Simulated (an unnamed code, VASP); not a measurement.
# Cross-check of Mo2C between VASP and the unnamed code

Wanted: the spread between two codes on one cell, functional and k mesh. The cell is taken from a series of runs on this material, whose earlier steps may have relaxed, scaled, displaced or heated it; both programs get it as it stands.

Calculated with the unnamed code; plane waves, with VASP 6.6.1 beside it; PBEsol.

## 1. The starting structure

The cell holds 3 atoms: 1 C and 2 Mo. Its edges and angles: a = 2.960 Å, b = 3.027 Å, c = 28.600 Å, α = 90.0°, β = 90.0°, γ = 119.3°. Vacuum lies along c.

Coordinates:

```
C Mo
1.0
     2.95990    0.00000    0.00000
    -1.47995    2.64025    0.00000
     0.00000    0.00000   28.60000
C Mo
1 2
Cartesian
  0.0000 0.0000 10.0000
  0.0000 1.7638 11.1314
  1.4799 0.8764 8.8686
```

## 2. VASP: zone-centre phonons, PBEsol

Second derivatives magnify differences that forces hide, and they need a tight electronic threshold.

Lines of VASP's logs that name or quote its potential files are left out.

INCAR

```
SYSTEM = Mo2C
PREC = Accurate
ENCUT = 600
EDIFF = 1E-08
NELM = 120
ISMEAR = 1
SIGMA = 0.2
LREAL = .FALSE.
ALGO = Normal
GGA = PS
NBANDS = 22
LASPH = .TRUE.
LORBIT = 11
LWAVE = .FALSE.
LCHARG = .FALSE.
ISIF = 2
LDIPOL = .TRUE.
IDIPOL = 3
DIPOL = 0.5 0.5 0.35
LVHAR = .TRUE.
IBRION = 8
GGA_COMPAT = .FALSE.
NELMDL = -8
KPAR = 2
```

POSCAR

```
Mo2C
1.0
    2.9598989270      0.0000000000      0.0000000000
   -1.4799494635      2.6402480933      0.0000000000
    0.0000000000      0.0000000000     28.6000000000
C Mo
1 2
Direct
    0.0000000000      0.0000000000      0.3496503497
    0.3340270786      0.6680541572      0.3892112634
    0.6659729214      0.3319458428      0.3100894359
```

KPOINTS

```
Automatic mesh
0
Gamma
18 18 1
0 0 0
```

The projector-augmented-wave data sets are C and Mo_sv (PBE family, release 64).

Launch:

```console
$ mpirun -np 2 vasp_std
```

Numbers of over 12 decimals in the logs are rounded to 6 here.

The program printed:

```text
[banner, memory and clock lines left out]
running    2 mpi-ranks, on    1 nodes
 distrk:  each k-point on    1 cores,    2 groups
 distr:  one band on    1 cores,    1 groups

 POSCAR found type information on POSCAR C Mo
 POSCAR found :  2 types and       3 ions
|                                                                             |
|               ----> ADVICE to this user running VASP <----                  |
|                                                                             |
|     You enforced a specific xc type in the INCAR file but a different       |
|     [... a line on the potential file left out ...]
|     I HOPE YOU KNOW WHAT YOU ARE DOING!                                     |
|                                                                             |

 LDA part: xc-table for (Slater+PW92), standard interpolation
 POSCAR, INCAR and KPOINTS ok, starting setup
 FFT: planning ... GRIDC
 FFT: planning ... GRID_SOFT
 FFT: planning ... GRID
 WAVECAR not read
 entering main loop
       N       E                     dE             d eps       ncg     rms          rms(c)
DAV:   1     0.288704254254E+03    0.28870E+03   -0.19031E+04  5356   0.130E+03
DAV:   2    -0.190216224085E+02   -0.30773E+03   -0.29778E+03  5338   0.333E+02
DAV:   3    -0.353853719860E+02   -0.16364E+02   -0.15612E+02  4956   0.694E+01
DAV:   4    -0.359373030721E+02   -0.55193E+00   -0.54082E+00  5160   0.116E+01
DAV:   5    -0.359527046869E+02   -0.15402E-01   -0.15379E-01  5006   0.171E+00
DAV:   6    -0.359533549822E+02   -0.65030E-03   -0.65018E-03  5458   0.294E-01
DAV:   7    -0.359533644364E+02   -0.94542E-05   -0.94542E-05  5100   0.321E-02
DAV:   8    -0.359533645833E+02   -0.14693E-06   -0.14702E-06  5462   0.424E-03    0.373E+01
DAV:   9    -0.308455474562E+02    0.51078E+01   -0.27618E+01  4382   0.340E+01    0.690E+00
DAV:  10    -0.306749403605E+02    0.17061E+00   -0.11755E+00  4676   0.814E+00    0.469E+00
DAV:  11    -0.306294121037E+02    0.45528E-01   -0.19084E-01  4928   0.242E+00    0.468E-01
DAV:  12    -0.306254347766E+02    0.39773E-02   -0.18069E-02  4826   0.702E-01    0.208E-01
DAV:  13    -0.306252362826E+02    0.19849E-03   -0.19528E-03  4992   0.340E-01    0.881E-02
DAV:  14    -0.306255268378E+02   -0.29056E-03   -0.18855E-04  5314   0.636E-02    0.447E-02
[...]
DAV:  21    -0.306269509482E+02   -0.58715E-05   -0.76353E-08  4516   0.846E-04    0.631E-04
DAV:  22    -0.306269692552E+02   -0.18307E-04   -0.90908E-07  3942   0.162E-03    0.386E-04
DAV:  23    -0.306269752908E+02   -0.60356E-05   -0.23223E-07  4016   0.102E-03    0.344E-04
DAV:  24    -0.306269773097E+02   -0.20189E-05   -0.57288E-08  3982   0.611E-04    0.625E-05
DAV:  25    -0.306269778638E+02   -0.55402E-06   -0.11635E-08  3458   0.223E-04    0.252E-05
DAV:  26    -0.306269779957E+02   -0.13197E-06   -0.21574E-09  3198   0.111E-04    0.163E-05
DAV:  27    -0.306269780274E+02   -0.31680E-07   -0.34418E-10  3054   0.706E-05    0.758E-06
DAV:  28    -0.306269780295E+02   -0.20686E-08    0.32901E-10  3022   0.396E-05
   1 F= -.30626978E+02 E0= -.30626182E+02  d E =-.238736E-02
 Linear response reoptimize wavefunctions to high precision
DAV:   1    -0.306269780288E+02    0.70713E-09    0.39445E-10  3028   0.257E-05
DAV:   2    -0.306269780288E+02    0.00000E+00    0.45319E-10  3016   0.884E-06
 Linear response DOF=           6
 Linear response progress:
  Degree of freedom:   1/  6
       N       E                     dE             d eps       ncg     rms          rms(c)
RMM:   1    -0.127023546775E+00   -0.12702E+00    0.17019E-02  8679   0.188E+00
RMM:   2    -0.116401003800E+00    0.10623E-01   -0.12933E-02  6200   0.469E-01    0.311E-01
RMM:   3    -0.116780371566E+00   -0.37937E-03   -0.17795E-03  6222   0.191E-01    0.167E-01
RMM:   4    -0.117685898650E+00   -0.90553E-03   -0.81226E-04  6349   0.137E-01    0.196E-02
RMM:   5    -0.117560633213E+00    0.12527E-03   -0.48374E-05  6605   0.379E-02    0.460E-03
RMM:   6    -0.117556300623E+00    0.43326E-05   -0.53369E-06  7430   0.931E-03    0.186E-03
RMM:   7    -0.117551403915E+00    0.48967E-05   -0.34704E-07  6438   0.239E-03    0.370E-04
RMM:   8    -0.117555938158E+00   -0.45342E-05   -0.51967E-08  7260   0.916E-04    0.155E-04
RMM:   9    -0.117556500253E+00   -0.56209E-06    0.64309E-09  7246   0.290E-04    0.249E-05
[...]
RMM:   1    -0.158744097438E+00   -0.15874E+00   -0.57569E-02 11007   0.214E+00
RMM:   2    -0.147140481674E+00    0.11604E-01   -0.14923E-02  6320   0.634E-01    0.792E-01
RMM:   3    -0.209888296935E+00   -0.62748E-01   -0.76467E-02  7685   0.102E+00    0.141E+00
RMM:   4    -0.140092943176E+00    0.69795E-01   -0.60780E-02  7459   0.103E+00    0.560E-01
RMM:   5    -0.140569640252E+00   -0.47670E-03   -0.15476E-03  6267   0.183E-01    0.340E-01
RMM:   6    -0.138111518433E+00    0.24581E-02   -0.14948E-03  6081   0.182E-01    0.994E-03
RMM:   7    -0.138110325379E+00    0.11931E-05   -0.11042E-04  7067   0.413E-02    0.853E-03
RMM:   8    -0.138101479135E+00    0.88462E-05   -0.46883E-06  6522   0.863E-03    0.404E-03
RMM:   9    -0.138107284425E+00   -0.58053E-05   -0.86898E-07  6096   0.517E-03    0.119E-03
RMM:  10    -0.138119245601E+00   -0.11961E-04   -0.27020E-07  6477   0.223E-03    0.111E-03
[...]
RMM:   2    -0.551297178457E+00    0.20652E+00   -0.30665E-01 10443   0.393E+00    0.223E-01
RMM:   3    -0.550143182351E+00    0.11540E-02   -0.11443E-02 14449   0.620E-01    0.131E-01
RMM:   4    -0.548695754456E+00    0.14474E-02   -0.18787E-03 15513   0.230E-01    0.393E-02
RMM:   5    -0.548608568527E+00    0.87186E-04   -0.30441E-04 16568   0.769E-02    0.163E-02
RMM:   6    -0.548647642341E+00   -0.39074E-04   -0.33376E-04 15096   0.334E-02    0.122E-02
RMM:   7    -0.548731974011E+00   -0.84332E-04   -0.32683E-04 14281   0.199E-02    0.288E-03
RMM:   8    -0.548815049721E+00   -0.83076E-04   -0.21046E-04 14311   0.116E-02    0.108E-03
RMM:   9    -0.548813808423E+00    0.12413E-05   -0.12121E-04 15551   0.511E-03    0.287E-04
RMM:  10    -0.548813928285E+00   -0.11986E-06   -0.79280E-05 16968   0.272E-03    0.132E-04
RMM:  11    -0.548812950263E+00    0.97802E-06   -0.51160E-05 15070   0.162E-03    0.863E-05
RMM:  12    -0.548813909032E+00   -0.95877E-06   -0.32424E-05 15329   0.107E-03    0.503E-05
RMM:  13    -0.548815214697E+00   -0.13057E-05   -0.21022E-05 15549   0.720E-04    0.231E-05
RMM:  14    -0.548815885472E+00   -0.67077E-06   -0.13220E-05 15919   0.471E-04    0.103E-05
[...]
RMM:  19    -0.548816537121E+00   -0.18071E-06   -0.16349E-06 15046   0.941E-05    0.278E-06
RMM:  20    -0.548816460522E+00    0.76599E-07   -0.10158E-06 14067   0.700E-05    0.360E-06
RMM:  21    -0.548816541304E+00   -0.80781E-07   -0.72316E-07 15014   0.585E-05    0.290E-07
RMM:  22    -0.548816509446E+00    0.31858E-07   -0.44902E-07 14050   0.476E-05    0.225E-06
RMM:  23    -0.548816537774E+00   -0.28328E-07   -0.33036E-07 15294   0.423E-05    0.946E-07
RMM:  24    -0.548816561570E+00   -0.23796E-07   -0.21239E-07 15823   0.384E-05    0.141E-07
RMM:  25    -0.548816559300E+00    0.22700E-08   -0.13924E-07 10779   0.347E-05    0.272E-07
RMM:  26    -0.548816558731E+00    0.56902E-09   -0.93556E-08  9699   0.330E-05    0.379E-07
 first order change of Fermi-energy  -0.16209E-02
 force on displaced ion       2 direction 1 : -10.183   0.020   0.000
 Linear response progress:
  Degree of freedom:   5/  6
       N       E                     dE             d eps       ncg     rms          rms(c)
RMM:   1    -0.762871426308E+00   -0.76287E+00    0.37352E+00  4095   0.208E+01
RMM:   2    -0.555346871854E+00    0.20752E+00   -0.30761E-01  5817   0.399E+00    0.218E-01
RMM:   3    -0.554391928398E+00    0.95494E-03   -0.11077E-02  8049   0.617E-01    0.129E-01
RMM:   4    -0.553127843939E+00    0.12641E-02   -0.16345E-03  8633   0.220E-01    0.495E-02
RMM:   5    -0.553252375344E+00   -0.12453E-03   -0.57819E-04  7828   0.105E-01    0.894E-02
RMM:   6    -0.553021722996E+00    0.23065E-03   -0.19166E-04  7330   0.659E-02    0.778E-03
RMM:   7    -0.553109519328E+00   -0.87796E-04   -0.31336E-05  8541   0.235E-02    0.298E-03
RMM:   8    -0.553143869195E+00   -0.34350E-04   -0.33446E-06  8374   0.775E-03    0.221E-03
RMM:   9    -0.553195955811E+00   -0.52087E-04   -0.51094E-06  7492   0.525E-03    0.669E-04
RMM:  10    -0.553190499811E+00    0.54560E-05   -0.20887E-06  8212   0.228E-03    0.215E-04
RMM:  11    -0.553188887060E+00    0.16128E-05   -0.22297E-06  9002   0.121E-03    0.723E-05
RMM:  12    -0.553189356050E+00   -0.46899E-06   -0.10662E-06  8571   0.685E-04    0.414E-05
RMM:  13    -0.553189923716E+00   -0.56767E-06   -0.55756E-07  8542   0.443E-04    0.223E-05
RMM:  14    -0.553190314029E+00   -0.39031E-06   -0.24180E-07  8738   0.286E-04    0.110E-05
RMM:  15    -0.553190614546E+00   -0.30052E-06   -0.15773E-07  8574   0.188E-04    0.698E-06
RMM:  16    -0.553190755887E+00   -0.14134E-06   -0.15123E-07  8874   0.130E-04    0.281E-06
RMM:  17    -0.553190895080E+00   -0.13919E-06   -0.10042E-07  8338   0.972E-05    0.285E-06
RMM:  18    -0.553190836651E+00    0.58428E-07   -0.57960E-08  7934   0.691E-05    0.131E-06
RMM:  19    -0.553190898557E+00   -0.61905E-07   -0.34038E-08  8112   0.561E-05    0.978E-07
RMM:  20    -0.553190900145E+00   -0.15882E-08   -0.29970E-08  8721   0.445E-05    0.310E-07
 first order change of Fermi-energy   0.36580E-01
 force on displaced ion       2 direction 2 :   0.000  -8.294   0.175
 Linear response progress:
  Degree of freedom:   6/  6
       N       E                     dE             d eps       ncg     rms          rms(c)
RMM:   1    -0.105288742932E+01   -0.10529E+01    0.37736E+00  4926   0.206E+01
RMM:   2    -0.878450049882E+00    0.17444E+00   -0.32070E-01  6019   0.409E+00    0.154E+00
RMM:   3    -0.187978012638E+01   -0.10013E+01   -0.11122E+00  7599   0.421E+00    0.604E+00
RMM:   4    -0.755843618191E+00    0.11239E+01   -0.46876E-01  8173   0.299E+00    0.721E-01
RMM:   5    -0.746925798285E+00    0.89178E-02   -0.61550E-02  8998   0.917E-01    0.171E-01
RMM:   6    -0.747406283082E+00   -0.48048E-03   -0.85579E-03  8683   0.388E-01    0.525E-02
RMM:   7    -0.747668539344E+00   -0.26226E-03   -0.17464E-03  9078   0.160E-01    0.230E-02
RMM:   8    -0.747694228424E+00   -0.25689E-04   -0.30266E-04  8037   0.722E-02    0.113E-02
RMM:   9    -0.747753569490E+00   -0.59341E-04   -0.57268E-05  8864   0.336E-02    0.690E-03
RMM:  10    -0.747824010427E+00   -0.70441E-04   -0.11092E-05  7813   0.181E-02    0.504E-03
RMM:  11    -0.747893893414E+00   -0.69883E-04   -0.13762E-05  8173   0.111E-02    0.182E-03
RMM:  12    -0.747912713224E+00   -0.18820E-04   -0.76194E-06  7741   0.732E-03    0.138E-03
RMM:  13    -0.747916899665E+00   -0.41864E-05   -0.17325E-07  7649   0.453E-03    0.666E-04
RMM:  14    -0.747904882597E+00    0.12017E-04   -0.41828E-06  8340   0.322E-03    0.911E-04
[...]
RMM:  20    -0.747869372882E+00   -0.10432E-05   -0.28699E-07  7975   0.185E-04    0.236E-05
RMM:  21    -0.747870010355E+00   -0.63747E-06   -0.12754E-07  7938   0.126E-04    0.186E-05
RMM:  22    -0.747871397919E+00   -0.13876E-05   -0.82274E-08  8032   0.123E-04    0.167E-05
RMM:  23    -0.747871916437E+00   -0.51852E-06    0.90661E-09  8117   0.745E-05    0.101E-05
RMM:  24    -0.747872387348E+00   -0.47091E-06   -0.36024E-08  7833   0.577E-05    0.374E-06
RMM:  25    -0.747872462661E+00   -0.75313E-07   -0.22830E-08  7714   0.504E-05    0.804E-07
RMM:  26    -0.747872477982E+00   -0.15321E-07   -0.25689E-08  7591   0.432E-05    0.863E-07
RMM:  27    -0.747872482178E+00   -0.41964E-08    0.72770E-09  7092   0.393E-05    0.803E-07
 first order change of Fermi-energy  -0.78999E+00
 force on displaced ion       2 direction 3 :   0.000   0.257 -46.489
 Linear response finished
```

From OUTCAR (step 2):

```text
ion  position               nearest neighbor table
   1  0.000  0.000  0.350-   2 2.06   2 2.06   3 2.06   3 2.06   2 2.10   3 2.10
   2  0.334  0.668  0.389-   1 2.06   1 2.06   1 2.10   3 2.85   3 2.85   3 2.86
   3  0.666  0.332  0.310-   1 2.06   1 2.06   1 2.10   2 2.85   2 2.85   2 2.86

  LATTYP: Found a base centered orthorhombic cell.
 ALAT       =     2.9598989270
 B/A-ratio  =     1.7840123318
 C/A-ratio  =     9.6624921004

 Subroutine GETGRP returns: Found  4 space group operations
 (whereof  2 operations were pure point group operations)

The static configuration has the point symmetry C_1h.
 The point group associated with its full space group is C_2h.

 Found     91 irreducible k-points:

   k-points           NKPTS =     91   k-points in BZ     NKDIM =     91   number of bands    NBANDS=     22

   dimension x,y,z NGX =    24 NGY =   24 NGZ =  240
   dimension x,y,z NGXF=    48 NGYF=   48 NGZF=  480

   ENCUT  =  600.0 eV  44.10 Ry    6.64 a.u.   5.91  6.05 57.12*2*pi/ulx,y,z

   NELECT =      32.0000    total number of electrons

 k-points in reciprocal lattice and weights: Automatic mesh
   0.00000000  0.00000000  0.00000000       0.003
   0.05555556 -0.00000000  0.00000000       0.012
   0.11111111 -0.00000000  0.00000000       0.012
   0.16666667  0.00000000  0.00000000       0.012
   0.22222222 -0.00000000  0.00000000       0.012
   0.27777778  0.00000000  0.00000000       0.012
   0.33333333  0.00000000  0.00000000       0.012
   0.38888889  0.00000000  0.00000000       0.012
   0.44444444 -0.00000000  0.00000000       0.012
[...]
0.11111111  0.44444444  0.00000000       0.006
   0.00000000  0.50000000  0.00000000       0.003

 dipolmoment           0.000000      0.000000     -0.000000 electrons x Angstroem

 average (electrostatic) potential at core
       1 -57.8047       2 -83.7790       3 -83.7790

  Total        0.3312058     -1.8034888      0.0392716      0.0000000      0.0031234      0.0000000
  in kB        2.3742193    -12.9281501      0.2815151      0.0000000      0.0223895      0.0000000
  external PRESSURE =      -3.4241386 kB  Pullay stress =       0.0000000 kB

  energy-cutoff  :      600.00
  volume of cell :      223.51
      direct lattice vectors                 reciprocal lattice vectors
     2.959898927  0.000000000  0.000000000     0.337849374  0.189376143  0.000000000
    -1.479949463  2.640248093  0.000000000     0.000000000  0.378752286  0.000000000
     0.000000000  0.000000000 28.600000000     0.000000000  0.000000000  0.034965035

 POSITION                                       TOTAL-FORCE (eV/Angst)
 -----------------------------------------------------------------------------------
      0.00000      0.00000     10.00000         0.000000     -0.000000      0.000000
      0.00000      1.76383     11.13144         0.000000      0.001530      0.037517
      1.47995      0.87642      8.86856        -0.000000     -0.001530     -0.037517
 -----------------------------------------------------------------------------------
    total drift:                                0.000000     -0.000000     -0.000034

 Eigenvectors and eigenvalues of the dynamical matrix
 ----------------------------------------------------

   1 f  =   21.602556 THz   135.732862 2PiTHz  720.583705 cm-1    89.340953 meV
             X         Y         Z           dx          dy          dz
      0.000000  0.000000 10.000000    -0.000000   -0.183564    0.602923
      0.000000  1.763829 11.131442     0.000000    0.032434   -0.548035
      1.479949  0.876419  8.868558     0.000000    0.032434   -0.548035

   2 f  =   20.140789 THz   126.548311 2PiTHz  671.824415 cm-1    83.295574 meV
             X         Y         Z           dx          dy          dz
      0.000000  0.000000 10.000000    -0.970075   -0.000000   -0.000000
      0.000000  1.763829 11.131442     0.171690    0.000000    0.000000
      1.479949  0.876419  8.868558     0.171690    0.000000    0.000000

   3 f  =   18.378051 THz   115.472699 2PiTHz  613.025791 cm-1    76.005477 meV
             X         Y         Z           dx          dy          dz
      0.000000  0.000000 10.000000    -0.000000    0.952200    0.093136
      0.000000  1.763829 11.131442     0.000000   -0.168371   -0.118202
      1.479949  0.876419  8.868558    -0.000000   -0.168371   -0.118202

   4 f  =    7.390041 THz    46.432999 2PiTHz  246.505246 cm-1    30.562742 meV
             X         Y         Z           dx          dy          dz
      0.000000  0.000000 10.000000    -0.000000    0.000000    0.000000
      0.000000  1.763829 11.131442     0.000000   -0.018029   -0.706877
      1.479949  0.876419  8.868558    -0.000000    0.018029    0.706877

   5 f  =    5.288155 THz    33.226455 2PiTHz  176.393847 cm-1    21.870040 meV
             X         Y         Z           dx          dy          dz
      0.000000  0.000000 10.000000     0.000000    0.000000    0.000000
      0.000000  1.763829 11.131442    -0.707107   -0.000000   -0.000000
      1.479949  0.876419  8.868558     0.707107    0.000000    0.000000

   6 f  =    4.702855 THz    29.548911 2PiTHz  156.870368 cm-1    19.449438 meV
             X         Y         Z           dx          dy          dz
      0.000000  0.000000 10.000000     0.000000   -0.000000   -0.000000
      0.000000  1.763829 11.131442     0.000000   -0.706877    0.018029
      1.479949  0.876419  8.868558    -0.000000    0.706877   -0.018029

   7 f/i=    0.001963 THz     0.012331 2PiTHz    0.065464 cm-1     0.008117 meV
             X         Y         Z           dx          dy          dz
      0.000000  0.000000 10.000000     0.242806    0.000000   -0.000000
      0.000000  1.763829 11.131442     0.685946    0.000000   -0.000000
      1.479949  0.876419  8.868558     0.685946    0.000000   -0.000000

   8 f/i=    0.002360 THz     0.014827 2PiTHz    0.078712 cm-1     0.009759 meV
             X         Y         Z           dx          dy          dz
      0.000000  0.000000 10.000000     0.000000   -0.242588    0.000013
      0.000000  1.763829 11.131442     0.000000   -0.685985    0.000036
      1.479949  0.876419  8.868558     0.000000   -0.685985    0.000036

   9 f/i=   17.013579 THz   106.899472 2PiTHz  567.511921 cm-1    70.362479 meV
             X         Y         Z           dx          dy          dz
      0.000000  0.000000 10.000000     0.000000   -0.027759   -0.792344
      0.000000  1.763829 11.131442     0.000000    0.004878   -0.430913
      1.479949  0.876419  8.868558     0.000000    0.004878   -0.430913

 ELASTIC MODULI CONTR FROM IONIC RELAXATION (kBar)
 Direction    XX          YY          ZZ          XY          YZ          ZX
 --------------------------------------------------------------------------------
 XX        -267.3183   -279.8681   -305.2565      0.0000     -3.8954      0.0000
 YY        -279.8681   -308.0870   -318.6694      0.0000     32.8971      0.0000
 ZZ        -305.2565   -318.6694   -348.6348      0.0000     -6.6990      0.0000
 XY           0.0000      0.0000      0.0000     -2.0482     -0.0000    -19.3126
 YZ          -3.8954     32.8971     -6.6990     -0.0000    -90.7188     -0.0000
 ZX           0.0000      0.0000      0.0000    -19.3126     -0.0000   -182.1019
 --------------------------------------------------------------------------------

 vacuum level on the upper side and lower side of the slab         2.892         2.892
```

Energies printed during the response cycles are not total energies of the cell. The PAW data sets were made with PBE, which is usual practice but a small mismatch for other functionals.

## Correction: the dipole correction in a response run

The input of VASP's phonon run in step 2 combines linear response (IBRION = 8) with the dipole correction (LDIPOL). VASP doesn't warn of that, but in this version the combination can spoil the modes that move atoms along the normal. The modes show it: a free slab can be moved in any direction at no cost, so three of them must be zero, yet only two lie within 10 cm⁻¹ of zero.

The rerun leaves the dipole correction out. Changes to INCAR:

```diff
-LDIPOL = .TRUE.
-IDIPOL = 3
-DIPOL = 0.5 0.5 0.35
-LVHAR = .TRUE.
-KPAR = 2
+KPAR = 8
```

KPAR shares the k points among the ranks. The runs of the test:

| run | LDIPOL |
| --- | --- |
| first run | on |
| rerun | off |
| finite displacements | on |

The modes in cm⁻¹, with imaginary ones negative and each column sorted, so that a row need not be the same vibration throughout:

| no. | first run | rerun | finite displacements |
| --- | --- | --- | --- |
| 1 | -567.5 | -0.1 | -0.1 |
| 2 | -0.1 | -0.1 | 0.0 |
| 3 | -0.1 | 0.0 | 0.0 |
| 4 | 156.9 | 156.9 | 156.8 |
| 5 | 176.4 | 176.4 | 176.0 |
| 6 | 246.5 | 246.9 | 246.8 |
| 7 | 613.0 | 601.2 | 601.2 |
| 8 | 671.8 | 663.2 | 663.2 |
| 9 | 720.6 | 671.8 | 671.7 |

Finite displacements (IBRION = 6) are an independent check, and do work with the dipole correction. Row by row, the rerun and that check differ by at most 0.4 cm⁻¹. The first run was on 2 MPI ranks of Intel Xeon Platinum 8488C (Sapphire Rapids), shared host. The new runs used another build of VASP 6.6.1, on 8 MPI ranks of AMD EPYC (Zen 3) in a virtual machine, shared host.

Row by row, the first run and the rerun differ most at no. 1 (-567.5 against -0.1 cm⁻¹) and no. 9 (720.6 against 671.8 cm⁻¹). The new values replace the first ones. The other numbers above are still those of the first settings.

(Part 1 of 2 ends here.)

[Lines on the potential files, build, host, timing and source positions are cut from VASP's logs without a mark.]

[Logs are printed without paths, hosts, clocks, repeated set-up lines and the standing remarks that a program may print on its own settings, such as how far it seeks lower states.]

[Hosts, paths, dates, database ids (printed as entryN), source tags and the programs' standing remarks are cut or masked in the printed files.]

[VASP runs that did not converge can be left out without a line of their own.]
